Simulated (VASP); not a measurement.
# What spin-orbit coupling changes in Sb2Ru, part 3 of 4

What does spin-orbit coupling change in Sb2Ru, and what does it cost? All runs use LDA. The start is a cell from a database of measured crystal structures.

VASP 6.6.1, plane waves and PAW; the level of theory is named at each step.

So far. Step 3 (Band structure (LDA)): There is no gap at this level; the bands overlap by 0.02 eV. Step 4 (Band structure (LDA + SOC)): There is no gap at this level: valence and conduction bands touch or overlap by little. Without the coupling there was no gap either. The run took 3.8 times the core time, with 60 spinor bands against 40.

## 6. Density of states (LDA + SOC)

This step: LDA, spin-orbit coupling; plane waves and PAW (Sb, Ru_pv) (VASP 6.6.1).

Here the states are counted by energy and projected on the atoms.

INCAR reads:

```
SYSTEM = Sb2Ru
PREC = Accurate
ENCUT = 400
EDIFF = 1E-06
NELM = 100
ISMEAR = -5
SIGMA = 0.05
LREAL = .FALSE.
ALGO = Normal
GGA = CA
LNONCOLLINEAR = .TRUE.
MAGMOM = 0 0 0 0 0 0 0 0 0 0 0 0 0 0 0 0 0 0
NBANDS = 60
GGA_COMPAT = .FALSE.
LASPH = .TRUE.
LSORBIT = .TRUE.
LMAXMIX = 4
LORBIT = 11
LWAVE = .FALSE.
LCHARG = .FALSE.
KPAR = 4
NEDOS = 2001
```

POSCAR reads:

```
Sb2Ru
1.0
    5.9514000000      0.0000000000      0.0000000000
    0.0000000000      6.6743000000      0.0000000000
    0.0000000000      0.0000000000      3.1790000000
Sb Ru
4 2
Direct
    0.1812000000      0.3590000000      0.0000000000
    0.8188000000      0.6410000000      0.0000000000
    0.6812000000      0.1410000000      0.5000000000
    0.3188000000      0.8590000000      0.5000000000
    0.0000000000      0.0000000000      0.0000000000
    0.5000000000      0.5000000000      0.5000000000
```

KPOINTS reads:

```
Automatic mesh
0
Gamma
5 4 8
0 0 0
```

Potentials, in the order of the species: Sb and Ru_pv (LDA family, release 64).

On the command line:

```bash
> mpirun -np 4 vasp_ncl
```

What it wrote:

```text
[... set-up lines as in an earlier step ...]
 entering main loop
       N       E                     dE             d eps       ncg     rms          rms(c)
DAV:   1     0.360254338679E+03    0.36025E+03   -0.19967E+04  6752   0.117E+03
DAV:   2    -0.184420152313E+02   -0.37870E+03   -0.36312E+03  6452   0.319E+02
DAV:   3    -0.430156929194E+02   -0.24574E+02   -0.23602E+02  6396   0.798E+01
DAV:   4    -0.437342845733E+02   -0.71859E+00   -0.71340E+00  6344   0.134E+01
DAV:   5    -0.437536392755E+02   -0.19355E-01   -0.19335E-01  7324   0.244E+00    0.148E+01
DAV:   6    -0.430764238970E+02    0.67722E+00   -0.17650E+00  5792   0.100E+01    0.594E+00
DAV:   7    -0.429008735318E+02    0.17555E+00   -0.92689E-01  5960   0.657E+00    0.517E+00
DAV:   8    -0.427783274540E+02    0.12255E+00   -0.47379E-01  5740   0.539E+00    0.443E-01
DAV:   9    -0.427786784850E+02   -0.35103E-03   -0.22563E-02  6300   0.815E-01    0.346E-01
DAV:  10    -0.427780464172E+02    0.63207E-03   -0.17206E-03  6192   0.279E-01    0.157E-01
DAV:  11    -0.427780074106E+02    0.39007E-04   -0.16016E-04  6132   0.837E-02    0.553E-02
DAV:  12    -0.427780060295E+02    0.13811E-05   -0.29179E-05  6288   0.309E-02    0.176E-02
DAV:  13    -0.427780048158E+02    0.12137E-05   -0.80774E-06  5924   0.166E-02    0.386E-03
DAV:  14    -0.427780048248E+02   -0.89804E-08   -0.95627E-07  3548   0.440E-03
   1 F= -.42778005E+02 E0= -.42778005E+02  d E =0.000000E+00  mag=    -0.0000    -0.0000     0.0000
```

It took 2.6 min on 4 MPI ranks of Intel Xeon Platinum 8175M at 2.50GHz (Skylake/Cascade Lake), shared host; peak memory 2.1 GiB.

Parts of OUTCAR (step 6):

```text
   NELECT =      48.0000    total number of electrons

 E-fermi :   9.4693

 k-point     1 :       0.0000    0.0000    0.0000
  band No.  band energies     occupation
    ...
     44       8.8238      1.00000
     45       8.8686      1.00000
     46       8.8686      1.00000
     47       8.9734      1.00000
     48       8.9734      1.00000
     49      11.2811      0.00000
     50      11.2811      0.00000
     51      11.9288      0.00000
     52      11.9288      0.00000
     53      12.7328      0.00000
    ...

  Total       -2.1209260     -2.4976798     -1.7295032      0.0000000      0.0000000      0.0000000
  in kB      -26.9104347    -31.6907088    -21.9440384      0.0000000      0.0000000      0.0000000
  external PRESSURE =     -26.8483940 kB  Pullay stress =       0.0000000 kB

 POSITION                                       TOTAL-FORCE (eV/Angst)
 -----------------------------------------------------------------------------------
      1.07839      2.39607      0.00000         0.152480     -0.162003      0.000000
      4.87301      4.27823      0.00000        -0.152480      0.162003      0.000000
      4.05409      0.94108      1.58950         0.152480      0.162003     -0.000000
      1.89731      5.73322      1.58950        -0.152480     -0.162003      0.000000
      0.00000      0.00000      0.00000         0.000000      0.000000      0.000000
      2.97570      3.33715      1.58950         0.000000      0.000000      0.000000
 -----------------------------------------------------------------------------------
    total drift:                               -0.000000      0.000000      0.000000

  FREE ENERGIE OF THE ION-ELECTRON SYSTEM (eV)
  ---------------------------------------------------
  free  energy   TOTEN  =       -42.7780048248 eV

  energy  without entropy=      -42.7780048248  energy(sigma->0) =      -42.77800482

 Spin-Orbit-Coupling matrix elements
 Ion:    1  E_soc:     -0.1316989
 Ion:    2  E_soc:     -0.1316989
 Ion:    3  E_soc:     -0.1316989
 Ion:    4  E_soc:     -0.1316989
 Ion:    5  E_soc:     -0.2813381
 Ion:    6  E_soc:     -0.2813381

[... 12 parts as in an earlier step ...]

[... 8 further parts left out ...]
```

This step gave:

```yaml
scf_cycles: 14
bands: 60
free_energy_toten: -42.78 eV
fermi_energy: 9.469 eV
pressure: -2.685 GPa
```

On-site spin-orbit energy by atom:

```
atom  on-site spin-orbit energy (eV)
 Sb1                          -0.132
 Sb2                          -0.132
 Sb3                          -0.132
 Sb4                          -0.132
 Ru5                          -0.281
 Ru6                          -0.281
```

The density of states has structure finer than the step of the table below, so its rows give means over 0.5 eV, whole bins alone (the curve runs from -12.0 to 0.998 eV). Peaks (eV: height): total -3.08: 6.12, -2.59: 7.63, -1.70: 11.6, -0.47: 9.62; Ru d -2.59: 3.56, -1.70: 6.89, -0.63: 5.26, 0.67: 2.60; Sb p -4.80: 1.23, -3.08: 1.24, -2.51: 1.22, -0.47: 1.72; Ru p -2.51: 0.140, -1.70: 0.166, -1.45: 0.218, -0.47: 0.267; Sb s -9.20: 2.27, -7.90: 1.24.

States under -12.0 eV and over 1.0 eV are left out. Density of states against energy, zero at the valence-band top; means over each step; values in states/eV/cell:

```csv
energy (eV),total,Ru d,Sb p,Ru p,Sb s,Ru s
-11.5,0.980,0.00418,0.0146,0.00747,0.464,0.0390
-11.0,1.44,0.0136,0.0286,0.0165,0.702,0.0362
-10.5,1.57,0.0322,0.0365,0.0176,0.784,0.0281
-10.0,1.52,0.0464,0.0369,0.0154,0.774,0.0315
-9.5,2.99,0.119,0.0591,0.0347,1.58,0.0619
-9.0,2.81,0.115,0.0555,0.0456,1.52,0.0475
-8.5,1.50,0.0910,0.0394,0.0243,0.802,0.0262
-8.0,1.95,0.164,0.0538,0.0287,1.05,0.0276
-7.5,0.760,0.0494,0.0216,0.0160,0.418,0.00813
-7.0,4.6e-4,1.5e-5,1.4e-5,1.3e-5,2.6e-4,3.0e-6
-6.5,0,0,0,0,0,0
-6.0,4.8e-4,6.2e-5,1.2e-4,2.6e-6,5.2e-6,2.9e-5
-5.5,0.757,0.101,0.195,0.00756,0.0142,0.0346
-5.0,3.59,0.560,0.901,0.0420,0.0831,0.167
-4.5,3.89,0.751,0.945,0.0533,0.0996,0.175
-4.0,3.91,1.09,0.896,0.0532,0.0989,0.126
-3.5,4.45,1.72,0.907,0.0570,0.0899,0.0812
-3.0,5.33,2.23,1.00,0.0854,0.0758,0.0737
-2.5,6.45,2.94,1.04,0.117,0.108,0.0807
-2.0,6.21,3.22,0.849,0.109,0.0975,0.0584
-1.5,9.01,5.24,0.954,0.167,0.0973,0.0454
-1.0,4.73,2.49,0.658,0.115,0.0527,0.0301
-0.5,7.34,3.60,1.26,0.190,0.0854,0.0259
0.0,0.374,0.130,0.0920,0.0127,0.00527,0.00111
0.5,2.02,1.33,0.213,0.0135,0.0495,0.0102
```

Force by atom:

```csv
atom,x (eV/Å),y (eV/Å),z (eV/Å),size
Sb1,0.152,-0.162,0.000,0.222
Sb2,-0.152,0.162,0.000,0.222
Sb3,0.152,0.162,0.000,0.222
Sb4,-0.152,-0.162,0.000,0.222
Ru5,0.000,0.000,0.000,0.000
Ru6,0.000,0.000,0.000,0.000
```

## 7. Full relaxation (LDA)

This step: LDA; plane waves and PAW (Sb, Ru_pv) (VASP 6.6.1).

Last, the cell itself: ISIF = 3 frees volume, shape and positions, first without the coupling.

INCAR reads:

```
SYSTEM = Sb2Ru
PREC = Accurate
ENCUT = 400
EDIFF = 1E-06
NELM = 100
ISMEAR = -1
SIGMA = 0.05
LREAL = .FALSE.
ALGO = Normal
GGA = CA
NBANDS = 30
LASPH = .TRUE.
LORBIT = 11
LWAVE = .FALSE.
LCHARG = .FALSE.
KPAR = 4
IBRION = 2
NSW = 60
ISIF = 3
EDIFFG = -0.01
```

POSCAR is that of step 6.

KPOINTS is that of step 6.

On the command line:

```bash
> mpirun -np 4 vasp_std
```

What it wrote:

```text
[... set-up lines as in an earlier step ...]
 entering main loop
       N       E                     dE             d eps       ncg     rms          rms(c)
[... 13 cycles as in an earlier step ...]
   1 F= -.42237059E+02 E0= -.42235512E+02  d E =-.422371E+02
 curvature:   0.00 expect dE= 0.000E+00 dE for cont linesearch  0.000E+00
 trial: gam= 0.00000 g(F)=  0.950E-02 g(S)=  0.122E+00 ort = 0.000E+00 (trialstep = 0.100E+01)
 search vector abs. value=  0.131E+00
 bond charge predicted
       N       E                     dE             d eps       ncg     rms          rms(c)
DAV:   1    -0.445651214564E+02   -0.23281E+01   -0.36986E+01  2814   0.522E+01    0.150E+01
DAV:   2    -0.435225881081E+02    0.10425E+01   -0.22297E+01  2860   0.357E+01    0.861E+00
DAV:   3    -0.422351400272E+02    0.12874E+01   -0.51109E+00  2874   0.183E+01    0.248E+00
DAV:   4    -0.422118502749E+02    0.23290E-01   -0.33406E-01  2802   0.311E+00    0.126E+00
DAV:   5    -0.421980366806E+02    0.13814E-01   -0.39507E-02  3032   0.152E+00    0.102E+00
DAV:   6    -0.421945467557E+02    0.34899E-02   -0.16130E-02  3048   0.679E-01    0.242E-01
DAV:   7    -0.421946490744E+02   -0.10232E-03   -0.10392E-03  3104   0.160E-01    0.101E-01
DAV:   8    -0.421946331888E+02    0.15886E-04   -0.15241E-04  3318   0.782E-02    0.236E-02
DAV:   9    -0.421946335457E+02   -0.35690E-06   -0.76436E-06  2950   0.167E-02
   2 F= -.42194634E+02 E0= -.42192770E+02  d E =0.424257E-01
[...]
3 F= -.42262831E+02 E0= -.42261178E+02  d E =-.257713E-01
[...]
4 F= -.42265638E+02 E0= -.42263972E+02  d E =-.280741E-02
[...]
5 F= -.42265938E+02 E0= -.42264265E+02  d E =-.310726E-02
[...]
6 F= -.42266046E+02 E0= -.42264382E+02  d E =-.108244E-03
[...]
7 F= -.42266053E+02 E0= -.42264388E+02  d E =-.115117E-03
 curvature:  -0.42 expect dE=-0.235E-04 dE for cont linesearch -0.526E-07
 trial: gam= 0.21045 g(F)=  0.926E-05 g(S)=  0.471E-04 ort =-0.637E-05 (trialstep = 0.920E+00)
 search vector abs. value=  0.679E-04
 bond charge predicted
       N       E                     dE             d eps       ncg     rms          rms(c)
DAV:   1    -0.422663842763E+02   -0.33137E-03   -0.75183E-03  2736   0.631E-01    0.139E-01
DAV:   2    -0.422662258244E+02    0.15845E-03   -0.21781E-03  2906   0.368E-01    0.850E-02
DAV:   3    -0.422660833606E+02    0.14246E-03   -0.47122E-04  2968   0.169E-01    0.244E-02
DAV:   4    -0.422660719790E+02    0.11382E-04   -0.64335E-05  3086   0.448E-02    0.773E-03
DAV:   5    -0.422660718792E+02    0.99873E-07   -0.45642E-06  2876   0.132E-02
   8 F= -.42266072E+02 E0= -.42264404E+02  d E =-.189399E-04
 trial-energy change:   -0.000019  1 .order   -0.000019   -0.000051    0.000012
 step:   0.7411(harm=  0.7411)  dis= 0.00029  next Energy=   -42.266073 (dE=-0.204E-04)
 reached required accuracy - stopping structural energy minimisation
```

Elapsed: 2.5 min, on 4 MPI ranks; peak memory 0.95 GiB; 8.7 min of CPU time.

OUTCAR, selected parts (step 7):

```text
   NELECT =      48.0000    total number of electrons

 E-fermi :   9.8398

 k-point     1 :       0.0000    0.0000    0.0000
  band No.  band energies     occupation
    ...
     20       8.0542      2.00000
     21       8.6370      2.00000
     22       9.1284      2.00000
     23       9.1311      2.00000
     24       9.1590      2.00000
     25      11.6138      0.00000
     26      12.2754      0.00000
     27      13.3409      0.00000
     28      13.8154      0.00000
     29      14.5756      0.00000
    ...

  Total       -0.0226569     -0.0361587     -0.0203760      0.0000000      0.0000000      0.0000000
  in kB       -0.2931885     -0.4679063     -0.2636724      0.0000000      0.0000000      0.0000000
  external PRESSURE =      -0.3415891 kB  Pullay stress =       0.0000000 kB

 POSITION                                       TOTAL-FORCE (eV/Angst)
 -----------------------------------------------------------------------------------
      1.08043      2.36529      3.15875        -0.002056     -0.000339      0.000000
      4.83868      4.25678      0.00000         0.002056      0.000339     -0.000000
      4.03998      0.94574      1.57937        -0.002056      0.000339      0.000000
      1.87913      5.67632      1.57937         0.002056     -0.000339     -0.000000
      5.91911     -0.00000      0.00000        -0.000000      0.000000      0.000000
      2.95955      3.31103      1.57937        -0.000000      0.000000      0.000000
 -----------------------------------------------------------------------------------
    total drift:                                0.000000      0.000000     -0.000000

  FREE ENERGIE OF THE ION-ELECTRON SYSTEM (eV)
  ---------------------------------------------------
  free  energy   TOTEN  =       -42.2660718792 eV

  energy  without entropy=      -42.2627357620  energy(sigma->0) =      -42.26440382

 reached required accuracy - stopping structural energy minimisation

[... 8 parts as in an earlier step ...]

[... 9 further parts left out ...]
```

CONTCAR:

```
Sb2Ru
   1.00000000000000
     5.9191094706514509   -0.0000000000000000    0.0000000000000000
    -0.0000000000000000    6.6220689469321687    0.0000000000000000
     0.0000000000000000    0.0000000000000000    3.1587450489972184
  Sb              Ru
     4     2
Direct
     0.1825317648338064    0.3571829156512462    1.0000000000000000
     0.8174682351661937    0.6428170843487536    0.0000000000000000
     0.6825317648338063    0.1428170843487537    0.5000000000000000
     0.3174682351661936    0.8571829156512464    0.5000000000000000
     1.0000000000000000    0.0000000000000000    0.0000000000000000
     0.5000000000000000    0.5000000000000000    0.5000000000000000
```

The gap is read on the k-mesh alone, so it is an upper bound where the band edges lie off the mesh. The run keeps the 8 symmetry operations of its start, so it cannot find a distortion of lower symmetry.

The steps of the relaxation:

| step | energy less that of the first step (eV) | largest force (eV/Å) | pressure (GPa) | volume (Å³) |
| --- | --- | --- | --- | --- |
| 1 | 0.0000 | 0.2219 | -2.83 | 126.27 |
| 2 | 0.0424 | 0.0981 | 5.51 | 119.61 |
| 3 | -0.0258 | 0.1462 | 0.13 | 123.67 |
| 4 | -0.0286 | 0.0522 | 0.03 | 123.74 |
| 5 | -0.0289 | 0.0136 | -0.01 | 123.77 |
| 6 | -0.0290 | 0.0100 | 0.04 | 123.74 |
| 7 | -0.0290 | 0.0069 | 0.03 | 123.75 |
| 8 | -0.0290 | 0.0021 | -0.03 | 123.81 |

| conventional cell, symmetrised | before | after | change |
| --- | --- | --- | --- |
| a (Å) | 5.951 | 5.919 | -0.5 % |
| b (Å) | 6.674 | 6.622 | -0.8 % |
| c (Å) | 3.179 | 3.159 | -0.6 % |
| volume (Å³/atom) | 21.05 | 20.64 | -1.9 % |

The atoms that moved most (Å, as changes of fractional coordinates times the final cell):

```
atom      dx      dy     dz  length
 Sb2  -0.008   0.012  0.000   0.014
 Sb3   0.008   0.012  0.000   0.014
 Sb4  -0.008  -0.012  0.000   0.014
 Sb1   0.008  -0.012  0.000   0.014
```

The relaxed structure:

```cif
data_structure
_symmetry_space_group_name_H-M 'P 1'
_symmetry_Int_Tables_number 1
_cell_length_a 5.9191
_cell_length_b 6.6221
_cell_length_c 3.1587
_cell_angle_alpha 90.000
_cell_angle_beta 90.000
_cell_angle_gamma 90.000
_cell_volume 123.81
loop_
_atom_site_label
_atom_site_type_symbol
_atom_site_fract_x
_atom_site_fract_y
_atom_site_fract_z
_atom_site_occupancy
Sb1 Sb 0.18253 0.35718 0.00000 1
Sb2 Sb 0.81747 0.64282 0.00000 1
Sb3 Sb 0.68253 0.14282 0.50000 1
Sb4 Sb 0.31747 0.85718 0.50000 1
Ru5 Ru 0.00000 0.00000 0.00000 1
Ru6 Ru 0.50000 0.50000 0.50000 1
```

This step gave:

```yaml
bands: 30
free_energy_toten: -42.27 eV
energy_at_zero_smearing: -42.26 eV
fermi_energy: 9.840 eV
pressure: -0.03416 GPa
metallic: no
valence_top_at_k: 0.4, 0.5, 0.5
conduction_bottom_at_k: 0, 0, 0.25
least_direct_gap_at_k: 0, 0.25, 0.25
scf_cycles_over_all_ionic_steps: 59
gap_on_the_k_mesh: 0.1021 eV
least_direct_gap_on_the_k_mesh: 0.4380 eV
```

It ends with a largest force of 0.002 eV/Å and a pressure of -0.03 GPa.

## Going back: a gap that belongs to the k mesh

The gap of the density-of-states run in step 6 is read on a 5×4×8 mesh. A mesh only samples the bands, so where they touch or overlap between its points it shows a gap that is too wide, or isn't there at all.

The rerun has a denser mesh, with multiples of six so that it holds the zone's halves and thirds. Changes to INCAR:

```diff
-KPAR = 4
```

KPOINTS:

```
Automatic mesh
0
Gamma
24 18 36
0 0 0
```

VASP rounds the bands to 64 for these ranks. Started by `mpirun -np 8 vasp_ncl`, it ends with:

```text
DAV:  11    -0.427771922814E+02    0.26036E-04   -0.12577E-04377664   0.694E-02    0.549E-02
DAV:  12    -0.427771901025E+02    0.21789E-05   -0.12232E-05375824   0.196E-02    0.165E-02
DAV:  13    -0.427771891571E+02    0.94540E-06   -0.37502E-06326016   0.115E-02
   1 F= -.42777189E+02 E0= -.42777189E+02  d E =0.000000E+00  mag=     0.0000    -0.0000    -0.0000
```

Before and after:

| run | k mesh | gap (eV) | wall time |
| --- | --- | --- | --- |
| first run | 5×4×8 | 0.127 | 2.6 min |
| the same again | 5×4×8 | 0.127 | 30 s (on 32 ranks) |
| test | 12×6×12 | 0.029 | 1.8 min (on 32 ranks) |
| test | 18×12×24 | 0.000 | 7.8 min (on 32 ranks) |
| rerun | 24×18×36 | 0.000 | 62 min |

The last two rows agree within 0.001 eV, so these results are converged in this setting to about that. The first run was on 4 MPI ranks of Intel Xeon Platinum 8175M at 2.50GHz (Skylake/Cascade Lake), shared host. The new runs used another build of VASP 6.6.1, and the rerun was on 8 MPI ranks of AMD EPYC (Zen 4) in a virtual machine, shared host.

The gap goes from 0.127 to 0.000 eV. So there is no gap. These values supersede the first ones. Other numbers and conclusions above still rest on the first settings, and may be off too.

[end of part 3 of 4]

[Lines on the potential files, build, host, timing and source positions are cut from VASP's logs without a mark.]

[Logs are printed without paths, hosts, clocks, repeated set-up lines and the standing remarks that a program may print on its own settings, such as how far it seeks lower states.]

[Hosts, paths, dates, database ids (printed as entryN), source tags and the programs' standing remarks are cut or masked in the printed files.]

[In band tables of VASP the shares of atoms and orbitals are scaled to a sum of 1 inside the atoms' spheres.]
